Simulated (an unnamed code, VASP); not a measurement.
**TiS2: VASP beside the unnamed code**

One calculation is typed for both programs; each brings its own data sets. How far apart do they land? The cell is taken from a series of runs on this material, whose earlier steps may have relaxed, scaled, displaced or heated it; both programs get it as it stands.

Program: the unnamed code. Level of theory: plane waves, with VASP 6.6.1 beside it; LDA. Results are calculated unless marked as measured.

## 1. The starting structure

The cell holds 3 atoms: 1 Ti and 2 S. Its edges and angles: a = 3.320 Å, b = 3.320 Å, c = 29.504 Å, α = 90.0°, β = 90.0°, γ = 120.0°. Vacuum lies along c.

## 2. The unnamed code: zone-centre phonons, LDA

The unnamed code runs on its PAW soft_1 files.

Second derivatives magnify differences that forces hide, and they need a tight electronic threshold.

input.yaml

```yaml
crystal:
  lattice:
    - [3.3200996716, 0.0, 0.0]
    - [-1.6600498358, 2.8752906586, 0.0]
    - [0.0, 0.0, 29.504]
  atoms:
    - { symbol: Ti, position: [0.0, 0.0, 0.3389370933] }
    - { symbol: S, position: [0.3333333333, 0.6666666667, 0.3869074204] }
    - { symbol: S, position: [0.6666666667, 0.3333333333, 0.2909667662] }
  periodic: [true, true, false]
kpoints:
  mp_grid: { grid: [15, 15, 1] }
hamiltonian:
  xc: lda
  pseudopotentials: { kind: paw, paw: { folder: soft_1 }, xc_functional: pbe }
scf:
  occupations: { method: methfessel_paxton, width: 0.2 }
output:
  eigenvalues: true
phonons:
  method: dfpt
```

Launch:

```sh
dft run input.yaml --threads 4 --pin off --max-ram 16384MiB --backend cpu --events-out ev --progress --plain --runs-dir out
```

Numbers of over 12 decimals in the logs are rounded to 6 here.

What it wrote:

```text
Warning: crystal.symmetry: narrowed to the stabiliser of the run's FFT grids — unitary ops 12 → 6. A phonons.method: dfpt run fills in the rows of the dynamical matrix that it does not solve by its symmetry operations, which is exact only for operations that map its FFT grids onto themselves: filled in by any other, the frequencies could depend on the order in which like atoms are typed, or, by more than the grids' own error, on where the crystal sits among the grids' points. Excluded: 6 operations. The run can therefore solve more perturbations, solve them on more k-points, or both, and cost more. [rest of the remark cut]
Engine: dft, aarch64-unknown-linux-gnu
Pseudopotentials: kind: paw
Pseudopotential: Ti, paw, valence charge 12, recommended cutoff 420 eV (normal), soft_1/Ti.paw
Pseudopotential: S, paw, valence charge 6, recommended cutoff 420 eV (normal), soft_1/S.paw
Functional definition: SPW92
  exchange = slater_x
  correlation = pw_c
Crystal: 3 atoms, lattice volume = 281.653 Å³
Basis set: ecut = 420 eV, 5583 PW (Γ), exchange–correlation on 48×48×400 points (8 copies of the dense FFT grid, shifted against one another)
Bands: 16, of which v1, the nominal top of the filled ones, is band 12 counted from 1 (11 counted from 0)
Symmetry: 12 space group operations
k-points: 64 of 225 (irreducible under 2 space group operations, time reversal used)
Non-local potential: Ti, projectors of the file, l = 0: 3, l = 1: 2, l = 2: 3, l = 3: 1
Non-local potential: S, projectors of the file, l = 0: 2, l = 1: 2, l = 2: 1
PAW form: soft (Blöchl's): semilocal exchange-correlation on the pseudo side does not see the compensation charge
PAW frozen core: Ti, regenerated for the run's functional, and the local potential with it (the file was generated under x = pbe(κ = 0.804, μ = 0.219515), c = pbe(β = 0.066725))
PAW frozen core: S, regenerated for the run's functional, and the local potential with it (the file was generated under x = pbe(κ = 0.804, μ = 0.219515), c = pbe(β = 0.066725))
PAW one-centre angular grid: Ti, 590 points (default); XC on 64 Gauss nodes
PAW one-centre angular grid: S, 110 points (default); XC on 64 Gauss nodes
Initial density: superposition of atomic densities (neutral atoms: chi_scale 0, normalization atom)
Initial wavefunctions: pseudopotential atomic-orbital guess
Functional: x = slater, c = lda
SCF iter   1: F=—  HF=-4194.246704 eV  |F-HF|=—  |Δ(HF+E_count)|=         —  Δρ=2.96e-2  dr2=3.15e0  ethr=3.10e-3  ⟨swp⟩=15.9  Hψ=10573  notcnv=0
preconditioner: auto → LDOS  [insulator: Δε(μ)=0.562 eV  Ē_g=7.863 eV  σ=0.200 eV  W_gap=0.87  n_scr=16 (ndim 8)  ℏωp=8.9 eV  f_vac=0.762  D(μ)=0.15/eV (n_scr^D=2)  ε∞_Penn≈2.3  β→1.0]
SCF iter   2: F=—  HF=-4197.375459 eV  |F-HF|=—  |Δ(HF+E_count)|=    3.13e0  S|Δr|=    0.00e0  Δρ=1.02e-1  dr2=4.17e1  ethr=3.10e-3  ⟨swp⟩=5.5  Hψ=3916  notcnv=0  recentre
SCF iter   3: F=—  HF=-4193.477072 eV  |F-HF|=—  |Δ(HF+E_count)|=    3.90e0  S|Δr|=    0.00e0  Δρ=1.41e-2  dr2=7.02e-1  ethr=3.10e-3  ⟨swp⟩=5.1  Hψ=3740  notcnv=0
SCF iter   4: F=—  HF=-4193.317879 eV  |F-HF|=—  |Δ(HF+E_count)|=   1.59e-1  S|Δr|=    0.00e0  Δρ=3.34e-3  dr2=3.56e-2  ethr=2.92e-3  ⟨swp⟩=3.1  Hψ=2155  notcnv=0
SCF iter   5: F=—  HF=-4193.312534 eV  |F-HF|=—  |Δ(HF+E_count)|=   5.34e-3  S|Δr|=    0.00e0  Δρ=6.18e-4  dr2=2.02e-3  ethr=1.48e-4  ⟨swp⟩=3.4  Hψ=2403  notcnv=0
SCF iter   6: F=—  HF=-4193.312288 eV  |F-HF|=—  |Δ(HF+E_count)|=   2.46e-4  S|Δr|=    0.00e0  Δρ=2.21e-4  dr2=2.24e-4  ethr=8.40e-6  ⟨swp⟩=2.2  Hψ=1564  notcnv=0
SCF iter   7: F=—  HF=-4193.312267 eV  |F-HF|=—  |Δ(HF+E_count)|=   2.19e-5  S|Δr|=    0.00e0  Δρ=5.15e-5  dr2=5.69e-6  ethr=9.31e-7  ⟨swp⟩=3.1  Hψ=1843  notcnv=0
SCF iter   8: F=—  HF=-4193.312266 eV  |F-HF|=—  |Δ(HF+E_count)|=   2.65e-7  S|Δr|=    0.00e0  Δρ=1.77e-5  dr2=7.30e-7  ethr=2.37e-8  ⟨swp⟩=2.9  Hψ=2158  notcnv=0
SCF iter   9: F=—  HF=-4193.312176 eV  |F-HF|=—  |Δ(HF+E_count)|=   9.05e-5  S|Δr|=    0.00e0  Δρ=5.03e-6  dr2=5.52e-8  ethr=3.04e-9  ⟨swp⟩=3.5  Hψ=2405  notcnv=0
SCF iter  10: F=—  HF=-4193.312176 eV  |F-HF|=—  |Δ(HF+E_count)|=   1.62e-8  S|Δr|=    0.00e0  Δρ=6.01e-7  dr2=9.01e-10  ethr=2.30e-10  ⟨swp⟩=2.6  Hψ=2006  notcnv=0
SCF iter  11: F=—  HF=-4193.312176 eV  |F-HF|=—  |Δ(HF+E_count)|=   1.49e-9  S|Δr|=    0.00e0  Δρ=2.08e-7  dr2=1.02e-10  ethr=3.76e-12  ⟨swp⟩=4.1  Hψ=2638  notcnv=0
SCF iter  12: F=-4193.312176 eV  HF=-4193.312176 eV  |F-HF|=3.91e-11  |Δ(HF+E_count)|=  8.19e-11  S|Δr|=    0.00e0  Δρ=8.53e-9  dr2=2.35e-13  ethr=1.00e-12  ⟨swp⟩=12.8  Hψ=9758  notcnv=0
SCF 1 converged in 12 iterations: F = -4193.312176 eV  dr2 = 2.35e-13
  greatest PAW one-centre occupation: 0.998 electrons in one spin orbital (limit 2), on the Ti atom at site 0 (counted from 0), in its partial waves of l = 0
DFPT response loops at Γ: preconditioner auto → none (partly filled bands, converged f_vac=0.771); β = 0.50; Broyden in place of MSR1
SCF converged after 12 iterations
Stability not checked: this state was not tested for a lower state beside it, because cold or Methfessel-Paxton smearing, or corrected tetrahedra, fill the levels in a way that the test cannot read (fill_not_monotonic; see scf.lower_state_search)
Free energy (F): -4193.312176 eV
Harris-Foulkes:  -4193.312176 eV  (|F-HF|=3.91e-11)
Internal energy: -4193.313910 eV  (E = F + TS)
E sigma→0 (E₀):  -4193.312609 eV
Entropy (-TS):   0.001734 eV (0.578 meV/atom)
Fermi energy:    -5.946909 eV
Step filling:    the computed levels leave a gap of 0.0000 eV = 0.0 smearing widths at the electron count; against every level under it full and every level over it empty, smearing changes F+E_penalty+E_count by -0.091 meV and its σ→0 estimate by -0.525 meV
--- Per-component energies (eV) ---
  E_band       = -540.692509
  E_kinetic    = 492.979791
  E_local      = -34471.253601  (includes V_loc(G=0)·N_el)
  E_nonlocal   = 135.017811
  E_hartree    = 16904.005269
  E_xc         = -292.283809
  E_vxc        = -311.878782  (∫ρ·V_xc dr)
  E_paw        = -2146.629255  (= ΣΔE_a)
  E_vpaw       = -193.568176  (= ΣTr[D̂ρ^β])
  E_aug_tail   = -0.000077  (compensation charges beyond the density's cutoff)
  E_ewald      = 15184.217614
  E_core_change = 0.632346  (= ΣΔE_core)
  E_smearing   = 0.001734  (= −TS)
  E_closure    = 0.000000  (closes the sum)
  Σ components = -4193.312176   (vs F -4193.312176, Δ=0.00e0)
--- Band table (eV; the first three rows and the last of 64) ---
  k-point 0: bands = [... 8 lower, -8.6675, -7.4667, -5.6720, -5.6720, -5.4209, -5.4209, -4.8473, -1.9603]
  k-point 1: bands = [... 8 lower, -8.6460, -7.2860, -6.2736, -6.0574, -5.2334, -5.0462, -4.7009, -2.1941]
  k-point 2: bands = [... 8 lower, -8.5913, -7.2119, -6.9984, -6.5025, -5.2678, -4.6410, -4.4287, -2.6172]
  k-point 63: bands = [... 8 lower, -8.9744, -8.8370, -8.5687, -7.6278, -4.9178, -4.3540, -3.9445, -2.9196]
--- Phonons (Γ-DFPT): 6 representative perturbations + reference, on 64 of 225 k-points (Σ response iterations 31) ---
  ASR residual: 7.394e-5 → 0.000e0 eV/Å²; symmetrization residual: 2.651e-5 eV/Å²
  The last average, over the group as it would stand without the narrowing to the FFT grids, took up to 1.114e-6 eV/Å² of the zone centre's force constants
  ASR residual per site (eV/Å²): 7.39e-5 3.67e-5 3.73e-5
  Γ frequencies (cm⁻¹): 0.00 0.00 0.00 179.04 179.04 246.38 246.38 333.17 389.23
  non-analytic LO–TO correction: not included (Born effective charges unavailable; polar crystals: no LO–TO splitting at Γ)
```

Wall time 67 s (4 threads of Arm Neoverse V1, shared host); peak memory 1.3 GiB.

In the SCF lines HF is the Harris–Foulkes energy and dr2 the Hartree energy of the density residual, in eV; the loop may stop once dr2 is under the threshold and the program's other checks hold. Hψ counts applications of the Hamiltonian.

(Continued in part 2 of 2.)

[Lines on the potential files, build, host, timing and source positions are cut from VASP's logs without a mark.]

[Logs are printed without paths, hosts, clocks, repeated set-up lines and the standing remarks that a program may print on its own settings, such as how far it seeks lower states.]

[Hosts, paths, dates, database ids (printed as entryN), source tags and the programs' standing remarks are cut or masked in the printed files.]

[VASP runs that did not converge can be left out without a line of their own.]
